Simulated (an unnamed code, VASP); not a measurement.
# EuDy in two plane-wave programs

One calculation is typed for both programs; each brings its own data sets and cutoff. How far apart do they land? The cell is invented: As first built, before any earlier steps moved the atoms (in the runner's words): it takes the DyHg structure with some of its atoms replaced by other elements, volume scaled by an estimate. It may not be a known or stable phase. The cell is taken from a series of VASP runs on this material, whose earlier steps may have relaxed, scaled or displaced it; both programs get it as it stands.

Program: the unnamed code. Level of theory: plane waves, with VASP 6.6.1 beside it; relaxation of cell and atoms at PBE with D4. Results are calculated unless marked as measured.

In doubt: a part-filled 4f shell, where there is one, can sit in one of many states, so energies may not be the lowest and differences between runs may mislead; derivatives with an open 4f shell can jump between states, which bears on forces and vibrations.

## (1) The starting structure

It takes space group Pm-3m (No. 221, cubic). The conventional cell has a = 4.104 Å, b = 4.104 Å, c = 4.104 Å, α = 90.00°, β = 90.00°, γ = 90.00°. Nearest to Dy lie 8 Eu at 3.55 Å. Eu has 8 Dy at 3.55 Å nearest. As first built, before any earlier steps moved the atoms (in the runner's words): sites of the DyHg structure (space group 221) filled with other elements, volume scaled by an estimate. Farther neighbours are not listed.

As a file:

```xyz
2
Lattice="4.1036 0.0000 0.0000 0.0000 4.1036 0.0000 0.0000 0.0000 4.1036" Properties=species:S:1:pos:R:3 pbc="T T T"
Dy    0.0000    0.0000    0.0000
Eu    2.0518    2.0518    2.0518
```

## (2) VASP: relaxation of cell and atoms, PBE with D4

The relaxed volume is the usual yardstick between codes: its relative difference is about their pressure difference at one cell divided by the bulk modulus.

Lines of VASP's logs that name or quote its potential files are left out.

Input file INCAR:

```
SYSTEM = EuDy
PREC = Accurate
ENCUT = 450
EDIFF = 1E-06
NELM = 100
ISMEAR = -1
SIGMA = 0.05
LREAL = .FALSE.
ALGO = Normal
GGA = PE
IVDW = 13
ISPIN = 2
MAGMOM = 5 -7
LMAXMIX = 6
LORBIT = 11
LWAVE = .FALSE.
LCHARG = .FALSE.
IBRION = 2
NSW = 60
ISIF = 3
EDIFFG = -0.01
```

Input file POSCAR:

```
EuDy
1.0
    4.1036355803      0.0000000000      0.0000000000
    0.0000000000      4.1036355803      0.0000000000
    0.0000000000      0.0000000000      4.1036355803
Dy Eu
1 1
Direct
    0.0000000000      0.0000000000      0.0000000000
    0.5000000000      0.5000000000      0.5000000000
```

Input file KPOINTS:

```
Automatic mesh
0
Gamma
6 6 6
0 0 0
```

PAW data sets: Dy and Eu (PBE family, release 64).

Run with:

```console
$ mpirun -np 1 vasp_std
```

Numbers of over 12 decimals in the logs are rounded to 6 here.

The program printed:

```text
[banner, memory and clock lines left out]
running    1 mpi-ranks, on    1 nodes
 distrk:  each k-point on    1 cores,    1 groups
 distr:  one band on    1 cores,    1 groups

 POSCAR found type information on POSCAR DyEu
 POSCAR found :  2 types and       2 ions
 LDA part: xc-table for (Slater+PW92), standard interpolation
 POSCAR, INCAR and KPOINTS ok, starting setup
 FFT: planning ... GRIDC
 FFT: planning ... GRID_SOFT
 FFT: planning ... GRID
 WAVECAR not read
 entering main loop
       N       E                     dE             d eps       ncg     rms          rms(c)
DAV:   1     0.269968087359E+03    0.26997E+03   -0.11822E+04  2288   0.679E+03
DAV:   2     0.443489667272E+02   -0.22562E+03   -0.21743E+03  2687   0.446E+02
DAV:   3    -0.672437642463E+01   -0.51073E+02   -0.49797E+02  3179   0.268E+02
DAV:   4    -0.146315158910E+02   -0.79071E+01   -0.76856E+01  3600   0.851E+01
DAV:   5    -0.160125471418E+02   -0.13810E+01   -0.13575E+01  3443   0.323E+01    0.478E+01
DAV:   6    -0.808416670529E+02   -0.64829E+02   -0.57263E+02  2142   0.395E+02    0.469E+02
DAV:   7    -0.725543185263E+02    0.82873E+01   -0.52084E+01  3416   0.829E+01    0.533E+02
DAV:   8    -0.704229433671E+02    0.21314E+01   -0.69160E+00  3145   0.178E+01    0.448E+02
DAV:   9    -0.346135908888E+02    0.35809E+02   -0.11898E+02  3020   0.925E+01    0.589E+02
DAV:  10    -0.367418688959E+02   -0.21283E+01   -0.12173E+01  3314   0.240E+01    0.399E+02
DAV:  11    -0.172845932227E+02    0.19457E+02   -0.46599E+01  2586   0.158E+02    0.267E+02
DAV:  12    -0.186273065100E+02   -0.13427E+01   -0.17781E+01  3509   0.410E+01    0.630E+01
DAV:  13    -0.187408943198E+02   -0.11359E+00   -0.64283E+00  3408   0.234E+01    0.209E+01
DAV:  14    -0.187482837717E+02   -0.73895E-02   -0.23434E+00  3456   0.213E+01    0.159E+01
[...]
DAV:  41    -0.189234815141E+02    0.71316E-04   -0.71372E-05  3036   0.143E-01    0.326E+00
DAV:  42    -0.189234655194E+02    0.15995E-04   -0.49206E-05  2628   0.759E-02    0.310E+00
DAV:  43    -0.189234667111E+02   -0.11917E-05   -0.20223E-05  2101   0.395E-02    0.315E+00
DAV:  44    -0.189234713129E+02   -0.46018E-05   -0.11561E-05  1865   0.218E-02    0.318E+00
DAV:  45    -0.189234688057E+02    0.25072E-05   -0.79440E-06  1707   0.215E-02    0.315E+00
DAV:  46    -0.189234172492E+02    0.51556E-04   -0.16584E-05  2545   0.879E-02    0.285E+00
DAV:  47    -0.189233342484E+02    0.83001E-04   -0.45856E-05  2809   0.165E-01    0.226E+00
DAV:  48    -0.189232637264E+02    0.70522E-04   -0.67032E-05  3148   0.124E-01    0.180E+00
[...]
DAV:   9    -0.189223792962E+02    0.53488E-06   -0.50673E-06  1731   0.339E-02
   6 F= -.19377084E+02 E0= -.19342621E+02  d E =-.121764E-03  mag=    -2.4049
[...]
7 F= -.19377092E+02 E0= -.19342630E+02  d E =-.129211E-03  mag=    -2.4039
[...]
8 F= -.19377096E+02 E0= -.19342636E+02  d E =-.133136E-03  mag=    -2.4039
[...]
9 F= -.19377151E+02 E0= -.19342702E+02  d E =-.556727E-04  mag=    -2.4028
[...]
10 F= -.19377183E+02 E0= -.19342801E+02  d E =-.872591E-04  mag=    -2.3972
 curvature:  -0.69 expect dE=-0.241E-03 dE for cont linesearch -0.241E-03
 ZBRENT: interpolating
 opt :   0.7359  next Energy=   -19.377171 (dE=-0.751E-04)
 bond charge predicted
       N       E                     dE             d eps       ncg     rms          rms(c)
DAV:   1    -0.189444083637E+02   -0.24248E-01   -0.95441E-02  3178   0.463E+00    0.346E+00
DAV:   2    -0.201706759233E+02   -0.12263E+01   -0.74762E+00  2642   0.493E+01    0.367E+01
DAV:   3    -0.189084350506E+02    0.12622E+01   -0.50990E+00  2946   0.349E+01    0.351E+00
DAV:   4    -0.189157584083E+02   -0.73234E-02   -0.22724E-01  3270   0.112E+01    0.216E+00
DAV:   5    -0.189167023336E+02   -0.94393E-03   -0.10958E-01  3317   0.441E+00    0.118E+00
DAV:   6    -0.189209656797E+02   -0.42633E-02   -0.39970E-02  3328   0.697E-01    0.913E-01
DAV:   7    -0.189209419098E+02    0.23770E-04   -0.58870E-03  3413   0.105E+00    0.648E-01
DAV:   8    -0.189211085129E+02   -0.16660E-03   -0.15831E-03  3488   0.197E-01    0.509E-01
DAV:   9    -0.189211984311E+02   -0.89918E-04   -0.67697E-04  3308   0.200E-01    0.454E-01
DAV:  10    -0.189211525683E+02    0.45863E-04   -0.39672E-04  3505   0.375E-01    0.321E-01
DAV:  11    -0.189211625782E+02   -0.10010E-04   -0.24066E-04  3564   0.160E-01    0.228E-01
DAV:  12    -0.189211747219E+02   -0.12144E-04   -0.73392E-05  3051   0.585E-02    0.205E-01
DAV:  13    -0.189211734796E+02    0.12423E-05   -0.26981E-05  2223   0.325E-02    0.237E-01
DAV:  14    -0.189211812730E+02   -0.77934E-05   -0.16846E-05  2351   0.513E-02    0.121E-01
DAV:  15    -0.189211825843E+02   -0.13113E-05   -0.11966E-05  1964   0.318E-02    0.838E-02
DAV:  16    -0.189211833068E+02   -0.72247E-06   -0.77587E-06  1784   0.389E-02
  11 F= -.19377170E+02 E0= -.19342763E+02  d E =-.745101E-04  mag=    -2.4007
 curvature:  -0.06 expect dE=-0.202E-06 dE for cont linesearch -0.202E-06
 trial: gam= 0.00000 g(F)=  0.351E-63 g(S)=  0.362E-05 ort =-0.252E-04 (trialstep = 0.481E+00)
 search vector abs. value=  0.362E-05
 reached required accuracy - stopping structural energy minimisation
```

Hardware: 1 MPI rank of AMD EPYC 7R43 (Zen 3), shared host.

From OUTCAR (step 2):

```text
ion  position               nearest neighbor table
   1  0.000  0.000  0.000-   2 3.55   2 3.55   2 3.55   2 3.55   2 3.55   2 3.55   2 3.55   2 3.55

  LATTYP: Found a simple cubic cell.
 ALAT       =     4.1036355803

 Subroutine GETGRP returns: Found 48 space group operations
 (whereof 48 operations were pure point group operations)

The static configuration has the point symmetry O_h .

 Found     20 irreducible k-points:

   k-points           NKPTS =     20   k-points in BZ     NKDIM =     20   number of bands    NBANDS=     23

   dimension x,y,z NGX =    28 NGY =   28 NGZ =   28
   dimension x,y,z NGXF=    56 NGYF=   56 NGZF=   56

   ENCUT  =  450.0 eV  33.07 Ry    5.75 a.u.   7.10  7.10  7.10*2*pi/ulx,y,z

   NELECT =      37.0000    total number of electrons

 k-points in reciprocal lattice and weights: Automatic mesh
   0.00000000  0.00000000  0.00000000       0.005
   0.16666667  0.00000000  0.00000000       0.028
   0.33333333  0.00000000  0.00000000       0.028
   0.50000000  0.00000000  0.00000000       0.014
   0.16666667  0.16666667  0.00000000       0.056
   0.33333333  0.16666667  0.00000000       0.111
   0.50000000  0.16666667  0.00000000       0.056
   0.33333333  0.33333333  0.00000000       0.056
   0.50000000  0.33333333  0.00000000       0.056
[...]
0.50000000  0.50000000  0.33333333       0.028
   0.50000000  0.50000000  0.50000000       0.005

 average (electrostatic) potential at core
       1 -39.8662       2 -40.3598

 E-fermi :   2.6663

 spin component 1
 k-point     1 :       0.0000    0.0000    0.0000
  band No.  band energies     occupation
    ...
     14      -0.3514      1.00000
     15      -0.3514      1.00000
     16      -0.3514      1.00000
     17       1.5622      1.00000
     18       1.5622      1.00000
     19       5.0890      0.00000
     20       5.0890      0.00000
     21       5.0890      0.00000
     22       6.8344      0.00000
     23       6.8345      0.00000

 k-point     2 :       0.1667    0.0000    0.0000
  band No.  band energies     occupation
    ...
     14      -0.3618      1.00000
     15      -0.3483      1.00000
     16      -0.3483      1.00000
     17       1.7776      1.00000
     18       1.8011      1.00000
     19       4.9475      0.00000
     20       4.9475      0.00000
     21       5.2306      0.00000
     22       6.2260      0.00000
     23       6.6637      0.00000

 k-point     3 :       0.3333    0.0000    0.0000
  band No.  band energies     occupation
    ...
     14      -0.3414      1.00000
     15      -0.3414      1.00000
     16      -0.2974      1.00000
     17       1.9608      1.00000
     18       2.3815      0.99665
     19       4.7723      0.00000
     20       4.7723      0.00000
     21       4.9569      0.00000
     22       5.5708      0.00000
     23       6.0213      0.00000

 k-point     4 :       0.5000    0.0000    0.0000
  band No.  band energies     occupation
    ...
     13      -0.3875      1.00000
     14      -0.3376      1.00000
     15      -0.3376      1.00000
     16       0.9361      1.00000
     17       1.1961      1.00000
     18       2.9936      0.00143
     19       4.0672      0.00000
     20       4.7534      0.00000
     21       4.7534      0.00000
     22       5.6071      0.00000
    ...

 k-point     5 :       0.1667    0.1667    0.0000
  band No.  band energies     occupation
    ...
     14      -0.3603      1.00000
     15      -0.3521      1.00000
     16      -0.3449      1.00000
     17       1.9312      1.00000
     18       2.0722      0.99999
     19       4.5504      0.00000
     20       4.5924      0.00000
     21       5.4847      0.00000
     22       5.8489      0.00000
     23       6.4701      0.00000

 k-point     6 :       0.3333    0.1667    0.0000
  band No.  band energies     occupation
    ...
     14      -0.3448      1.00000
     15      -0.3377      1.00000
     16      -0.0420      1.00000
     17       2.0141      1.00000
     18       2.5953      0.80556
     19       4.0824      0.00000
     20       4.2708      0.00000
     21       4.9924      0.00000
     22       5.3492      0.00000
     23       5.9904      0.00000

  DFT-D4 for vdW energy calculation

  Edisp (eV):   -0.45599

  Total       0.00707     0.00707     0.00707    -0.00000     0.00000     0.00000
  in kB       0.16470     0.16470     0.16470    -0.00000     0.00000     0.00000
  external pressure =        0.16 kB  Pullay stress =        0.00 kB

  energy-cutoff  :      450.00
  volume of cell :       68.77
      direct lattice vectors                 reciprocal lattice vectors
     4.097010185 -0.000000000  0.000000000     0.244080428  0.000000000  0.000000000
    -0.000000000  4.097010185 -0.000000000    -0.000000000  0.244080428  0.000000000
    -0.000000000 -0.000000000  4.097010185    -0.000000000  0.000000000  0.244080428

 POSITION                                       TOTAL-FORCE (eV/Angst)
 -----------------------------------------------------------------------------------
      0.00000      0.00000      0.00000         0.000000      0.000000      0.000000
      2.04851      2.04851      2.04851        -0.000000     -0.000000      0.000000
 -----------------------------------------------------------------------------------
    total drift:                                0.000000      0.000000      0.000000

  FREE ENERGIE OF THE ION-ELECTRON SYSTEM (eV)
  ---------------------------------------------------
  free  energy   TOTEN  =       -19.3771700177 eV

  energy  without entropy=      -19.3083564824  energy(sigma->0) =      -19.34276325

 reached required accuracy - stopping structural energy minimisation

 total charge
# of ion       s       p       d       f       tot
--------------------------------------------------
    1        2.168   5.800   0.465   9.310  17.744
    2        2.094   5.696   0.392   6.575  14.758
--------------------------------------------------
tot          4.263  11.497   0.857  15.885  32.501

 magnetization (x)
# of ion       s       p       d       f       tot
--------------------------------------------------
    1        0.016  -0.066   0.041   4.546   4.536
    2       -0.001   0.099  -0.108  -6.563  -6.573
--------------------------------------------------
tot          0.015   0.033  -0.067  -2.017  -2.037

[... 6 further parts left out ...]
```

The magnetic state follows from one typed start and may not be the lowest. Without U or exact exchange, f electrons of an open shell come out too delocalised. Dispersion corrections of this kind ignore metallic screening and tend to overbind metals.

## A fault in the set-up: LASPH was left off

The input of VASP's cell relaxation in step 2 doesn't set LASPH, which is off by default. Inside the PAW spheres, exchange and correlation then miss part of what the density's non-spherical shape contributes. That usually matters most for d and f shells, such as those of Dy and Eu, and VASP doesn't warn of it.

The rerun turns LASPH on. Its thresholds are tighter too, and the first input is also run with tightened thresholds, to tell their effect from the setting's. Changes to INCAR:

```diff
-EDIFF = 1E-06
+EDIFF = 1E-08
-NELM = 100
+NELM = 300
-NSW = 60
+NSW = 200
-EDIFFG = -0.01
+EDIFFG = -0.0035
+KPAR = 2
+LASPH = .TRUE.
```

KPAR shares the k points among the ranks. Started by `mpirun -np 2 vasp_std`, it ends with:

```text
DAV:  17    -0.193167140154E+02   -0.25167E-07   -0.94397E-08  2804   0.329E-03    0.710E-03
DAV:  18    -0.193167140337E+02   -0.18324E-07   -0.12825E-08  1672   0.287E-03    0.612E-03
DAV:  19    -0.193167140329E+02    0.77580E-09   -0.86261E-09  1663   0.247E-03
   4 F= -.19766654E+02 E0= -.19735423E+02  d E =-.354741E-03  mag=    -2.5022
 curvature:  -0.53 expect dE=-0.155E-07 dE for cont linesearch -0.155E-07
 trial: gam=-0.00715 g(F)=  0.108E-58 g(S)=  0.294E-07 ort = 0.408E-05 (trialstep = 0.107E+01)
 search vector abs. value=  0.102E-09
 reached required accuracy - stopping structural energy minimisation
```

Before and after:

| run | LASPH | volume (Å³/atom) | largest atomic moment (μB) |
| --- | --- | --- | --- |
| first run | off | 34.385 | 6.573 |
| tighter thresholds | off | 34.336 | 6.573 |
| rerun | on | 34.854 | 6.583 |

The first run was on 1 MPI rank of AMD EPYC 7R43 (Zen 3), shared host. The new runs used another build of VASP 6.6.1, on 2 MPI ranks of AMD EPYC (Zen 4) in a virtual machine, shared host.

The volume goes from 34.385 to 34.854 Å³/atom (+1.4 %). The rerun also ends with another magnetic moment than the first run. An open f shell has many self-consistent states close together, and a small change of settings can tip a run from one into another. So part of these changes can be a change of state, and no run here is shown to hold the lowest.

(Continued in part 2 of 2.)

[Lines on the potential files, build, host, timing and source positions are cut from VASP's logs without a mark.]

[Logs are printed without paths, hosts, clocks, repeated set-up lines and the standing remarks that a program may print on its own settings, such as how far it seeks lower states.]

[Hosts, paths, dates, database ids (printed as entryN), source tags and the programs' standing remarks are cut or masked in the printed files.]
